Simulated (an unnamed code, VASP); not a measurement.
# Cross-check of ZrSe2 between VASP and the unnamed code, part 3 of 3

Wanted: the spread between two codes on one cell, functional and k mesh. The cell is taken from a series of runs on this material, whose earlier steps may have relaxed, scaled, displaced or heated it; both programs get it as it stands.

VASP 6.6.1 and the unnamed code.

So far: VASP: zone-centre phonons, LDA, pair 1; the unnamed code: zone-centre phonons, LDA, pair 1; Side by side; VASP: zone-centre phonons, LDA, pair 2; the unnamed code: zone-centre phonons, LDA, pair 2; Comparison.

## Step 8: unnamed code: zone-centre phonons, LDA, pair 3

Level of this step: the unnamed code beside VASP: Kohn-Sham DFT, plane waves, LDA (unnamed code).

Second derivatives magnify differences that forces hide, and they need a tight electronic threshold.

The cell is taken from a series of runs on this material, whose earlier steps may have relaxed, scaled, displaced or heated it; both programs get it as it stands.

Input file input.yaml:

```yaml
crystal:
  lattice:
    - [3.6130792839, 0.0, 0.0]
    - [-1.806539642, 3.2541791834, 0.0]
    - [0.0, 0.0, 30.46]
  atoms:
    - { symbol: Zr, position: [0.3356332998, 0.6712665997, 0.3282994091] }
    - { symbol: Se, position: [0.6655166833, 0.3310333668, 0.3825485322] }
    - { symbol: Se, position: [0.6655166833, 0.3310333668, 0.274050286] }
  periodic: [true, true, false]
kpoints:
  mp_grid: { grid: [9, 9, 1] }
hamiltonian:
  xc: lda
  pseudopotentials: { kind: paw, paw: { folder: soft_1 }, xc_functional: pbe }
scf:
  occupations: { method: fixed }
output:
  eigenvalues: true
phonons:
  method: dfpt
```

Run with:

```
> dft run input.yaml --threads 4 --pin off --max-ram 16384MiB --backend cpu --events-out ev --progress --plain --runs-dir out
```

Numbers of over 12 decimals in the logs are rounded to 6 here.

Output:

```text
[...]
Crystal: 3 atoms, lattice volume = 358.137 Å³
Basis set: ecut = 420 eV, 6997 PW (Γ), exchange–correlation on 50×50×432 points (8 copies of the dense FFT grid, shifted against one another)
Bands: 27, of which v1, the nominal top of the filled ones, is band 22 counted from 1 (21 counted from 0)
Symmetry: 4 space group operations
[...]
k-point 2: bands = [... 18 lower, -8.3069, -7.3662, -7.3331, -6.6696, -5.4108, -3.0291, -2.9200, -2.8891, ... 1 higher]
  k-point 24: bands = [... 18 lower, -9.0870, -8.2381, -7.8559, -6.6931, -5.7095, -3.0623, -2.6433, -2.5610, ... 1 higher]
[...]
ASR residual: 1.408e-4 → 0.000e0 eV/Å²; symmetrization residual: 2.309e-5 eV/Å²
[...]
ASR residual per site (eV/Å²): 1.41e-4 9.57e-5 9.36e-5
  Γ frequencies (cm⁻¹): 0.00 0.00 0.00 38.23 55.09 185.71 194.37 215.28 246.27
[...]
[key lines of the parts left out:]
SCF converged after 11 iterations
Free energy (F): -14847.419203 eV
Fermi energy:    -6.475656 eV
```

The job ended after 92 s (4 threads of Arm Neoverse V1, shared host; peak memory 1.2 GiB).

## Step 9: VASP: zone-centre phonons, LDA, pair 3

The same cell, functional (in two slightly different forms) and mesh now go to VASP, with its own data sets.

Input file INCAR:

```
SYSTEM = ZrSe2
PREC = Accurate
ENCUT = 500
EDIFF = 1E-08
NELM = 120
ISMEAR = 0
SIGMA = 0.01
LREAL = .FALSE.
ALGO = Normal
GGA = CA
NBANDS = 18
LASPH = .TRUE.
LORBIT = 11
LWAVE = .FALSE.
LCHARG = .FALSE.
ISIF = 2
LDIPOL = .TRUE.
IDIPOL = 3
DIPOL = 0.5 0.5 0.328
LVHAR = .TRUE.
IBRION = 8
GGA_COMPAT = .FALSE.
EFERMI = MIDGAP
NELMDL = -8
KPAR = 2
```

Input file POSCAR:

```
ZrSe2
1.0
    3.6130792839      0.0000000000      0.0000000000
   -1.8065396420      3.2541791834      0.0000000000
    0.0000000000      0.0000000000     30.4600000000
Zr Se
1 2
Direct
    0.3356332998      0.6712665997      0.3282994091
    0.6655166833      0.3310333668      0.3825485322
    0.6655166833      0.3310333668      0.2740502860
```

Input file KPOINTS:

```
Automatic mesh
0
Gamma
9 9 1
0 0 0
```

Potentials, in the order of the species: Zr_sv and Se (LDA family, release 64).

Run with:

```
> mpirun -np 2 vasp_std
```

Output:

```text
[... set-up lines as in an earlier step ...]
 entering main loop
       N       E                     dE             d eps       ncg     rms          rms(c)
DAV:   1     0.160900248074E+03    0.16090E+03   -0.97089E+03  1164   0.927E+02
DAV:   2    -0.243450104585E+01   -0.16333E+03   -0.16002E+03  1258   0.211E+02
DAV:   3    -0.219941275934E+02   -0.19560E+02   -0.19472E+02  1654   0.663E+01
DAV:   4    -0.226501409046E+02   -0.65601E+00   -0.65483E+00  1304   0.105E+01
[...]
DAV:  27    -0.210131481440E+02   -0.10989E-06    0.57837E-10   848   0.791E-05    0.298E-05
DAV:  28    -0.210131481562E+02   -0.12171E-07    0.11281E-09   592   0.305E-05    0.386E-06
DAV:  29    -0.210131481652E+02   -0.89485E-08    0.11115E-09   614   0.225E-05
   1 F= -.21013148E+02 E0= -.21013148E+02  d E =0.000000E+00
 Linear response reoptimize wavefunctions to high precision
DAV:   1    -0.210131481670E+02   -0.18777E-08    0.11581E-09   712   0.133E-05
DAV:   2    -0.210131481670E+02    0.30923E-10    0.11564E-09   544   0.460E-06
[...]
RMM:  14    -0.799739799391E-01    0.17351E-07   -0.48195E-08  2270   0.543E-05    0.539E-06
RMM:  15    -0.799739975873E-01   -0.17648E-07    0.12239E-07  2183   0.345E-05    0.544E-06
RMM:  16    -0.799739893435E-01    0.82438E-08    0.21723E-08  2224   0.203E-05    0.480E-06
 first order change of Fermi-energy   0.55481E+00
 force on displaced ion       2 direction 2 :   0.000  -2.515   0.248
 Linear response progress:
  Degree of freedom:   6/  6
       N       E                     dE             d eps       ncg     rms          rms(c)
RMM:   1    -0.147790531586E+00   -0.14779E+00   -0.12455E-01  2325   0.164E+00
RMM:   2    -0.114823601417E+00    0.32967E-01   -0.17286E-02  1747   0.601E-01    0.226E-01
RMM:   3    -0.112478637148E+00    0.23450E-02   -0.90848E-03  1641   0.301E-01    0.168E-01
RMM:   4    -0.111531125239E+00    0.94751E-03   -0.83255E-04  1690   0.121E-01    0.841E-02
[...]
RMM:  19    -0.111966940661E+00    0.90440E-07    0.13157E-08  2101   0.339E-05    0.318E-06
RMM:  20    -0.111966917819E+00    0.22841E-07    0.98426E-09  2073   0.178E-05    0.157E-06
RMM:  21    -0.111966912565E+00    0.52540E-08   -0.12488E-08  2026   0.100E-05    0.120E-06
 first order change of Fermi-energy  -0.60665E-01
 force on displaced ion       2 direction 3 :  -0.000   0.318  -3.783
 Linear response finished
```

From OUTCAR (step 9):

```text
  Total       -0.6508894     -2.0601536      0.1221247      0.0000000      0.0000000      0.0000000
  in kB       -2.9118494     -9.2164003      0.5463427      0.0000000      0.0000000      0.0000000
  external PRESSURE =      -3.8606357 kB  Pullay stress =       0.0000000 kB

 POSITION                                       TOTAL-FORCE (eV/Angst)
 -----------------------------------------------------------------------------------
     -0.00000      2.18442     10.00000        -0.000000      0.004137      0.000000
      1.80654      1.07724     11.65243         0.000000     -0.002069      0.039635
      1.80654      1.07724      8.34757         0.000000     -0.002069     -0.039635
 -----------------------------------------------------------------------------------
    total drift:                                0.000001     -0.000042     -0.000002

[... 1 part as in an earlier step ...]

[... 1 further part left out ...]
```

## Step 10: Side by side

What differs besides the data sets and the points named for the pairs above, as far as they apply: the data sets hold 44 valence electrons in the unnamed code (on its PAW soft_1 files) and 24 in VASP. Total energies have different zeros and are not compared.

Both answers:

```csv
quantity,unnamed code,VASP,difference
frequency 1 of the sorted lists (cm⁻¹),0.0,-162.9,+162.9
```

That frequency is where the two lists differ most. Here are all the zone-centre modes by rising frequency (cm⁻¹; imaginary ones negative). Three are rigid translations and should lie at zero:

| program | modes |
| --- | --- |
| unnamed code | 0.0, 0.0, 0.0, 38.2, 55.1, 185.7, 194.4, 215.3, 246.3 |
| VASP | -162.9, -0.1, -0.1, 38.9, 56.5, 187.0, 195.6, 216.1, 344.5 |

Not compared: the zone-centre modes one by one (VASP has an acoustic mode far from zero). Where the cell holds vacuum, a pressure given here is an average over it and none of the material.

## Step 11: Summary of results

- difference in frequency 1 of the sorted lists (zone-centre phonons, LDA, pair 1): 163 cm⁻¹
- difference in frequency 1 of the sorted lists (zone-centre phonons, LDA, pair 2): 163 cm⁻¹
- difference in frequency 1 of the sorted lists (zone-centre phonons, LDA, pair 3): 163 cm⁻¹

What this shows: The difference in frequency 1 of the sorted lists is 163 cm⁻¹ (zone-centre phonons, LDA, pair 1). The data sets hold unlike numbers of valence electrons (44 in the unnamed code and 24 in VASP), so part of the differences may come from the potentials. What causes the difference of the zone-centre phonons, LDA, pair 1 pair stays open here. What causes the difference of the zone-centre phonons, LDA, pair 2 pair stays open here. What causes the difference of the zone-centre phonons, LDA, pair 3 pair stays open here. 1 further pair of this series is not shown here. Such differences can come from data sets, numerical settings and the points named under the comparisons, not from the functional's error against experiment.

## A fault in the set-up: the dipole correction in a response run

Steps 2 and 5, named below, aren't in this part.

The input of VASP's phonon run in step 5 combines linear response (IBRION = 8) with the dipole correction (LDIPOL). VASP doesn't warn of that, but in this version the combination can spoil the modes that move atoms along the normal. The modes show it: a free slab can be moved in any direction at no cost, so three of them must be zero, yet only two lie within 10 cm⁻¹ of zero.

The rerun leaves the dipole correction out. Changes to INCAR:

```diff
-LDIPOL = .TRUE.
-IDIPOL = 3
-DIPOL = 0.5 0.5 0.328
-LVHAR = .TRUE.
-KPAR = 2
+KPAR = 4
```

KPAR shares the k points among the ranks. The runs of the test:

| run | LDIPOL |
| --- | --- |
| first run | on |
| rerun | off |
| finite displacements | on |

The modes in cm⁻¹, with imaginary ones negative and each column sorted, so that a row need not be the same vibration throughout:

| no. | first run | rerun | finite displacements |
| --- | --- | --- | --- |
| 1 | -163.0 | -0.1 | -0.1 |
| 2 | -0.1 | -0.1 | 0.0 |
| 3 | 0.0 | -0.1 | 0.0 |
| 4 | 37.6 | 37.1 | 37.1 |
| 5 | 56.5 | 56.5 | 56.7 |
| 6 | 186.8 | 186.7 | 186.7 |
| 7 | 196.7 | 196.6 | 196.6 |
| 8 | 215.7 | 215.6 | 215.6 |
| 9 | 344.4 | 246.0 | 246.8 |

Finite displacements (IBRION = 6) are an independent check, and do work with the dipole correction. Row by row, the rerun and that check differ by at most 0.8 cm⁻¹. The first run was on 2 MPI ranks of Intel Xeon Platinum 8488C (Sapphire Rapids), shared host. The new runs used another build of VASP 6.6.1, on 4 MPI ranks of AMD EPYC (Zen 3) in a virtual machine, shared host.

Other runs of this study shared this setting, and were rerun too (modes are numbered from the lowest):

| run | quantity | first | rerun |
| --- | --- | --- | --- |
| LDA phonon run, first cell vector 3.685 Å (step 2) | mode 1 (cm⁻¹) | -162.7 | 0.0 |
|  | mode 9 (cm⁻¹) | 344.6 | 246.3 |
| LDA phonon run, first cell vector 3.613 Å (step 9) | mode 1 (cm⁻¹) | -162.9 | -0.1 |
|  | mode 9 (cm⁻¹) | 344.5 | 246.2 |

Row by row, the first run and the rerun differ most at no. 1 (-163.0 against -0.1 cm⁻¹) and no. 9 (344.4 against 246.0 cm⁻¹). These values supersede the first ones. Other numbers and conclusions above still rest on the first settings, and may be off too.

[Lines on the potential files, build, host, timing and source positions are cut from VASP's logs without a mark.]

[Logs are printed without paths, hosts, clocks, repeated set-up lines and the standing remarks that a program may print on its own settings, such as how far it seeks lower states.]

[Hosts, paths, dates, database ids (printed as entryN), source tags and the programs' standing remarks are cut or masked in the printed files.]

[VASP runs that did not converge can be left out without a line of their own.]
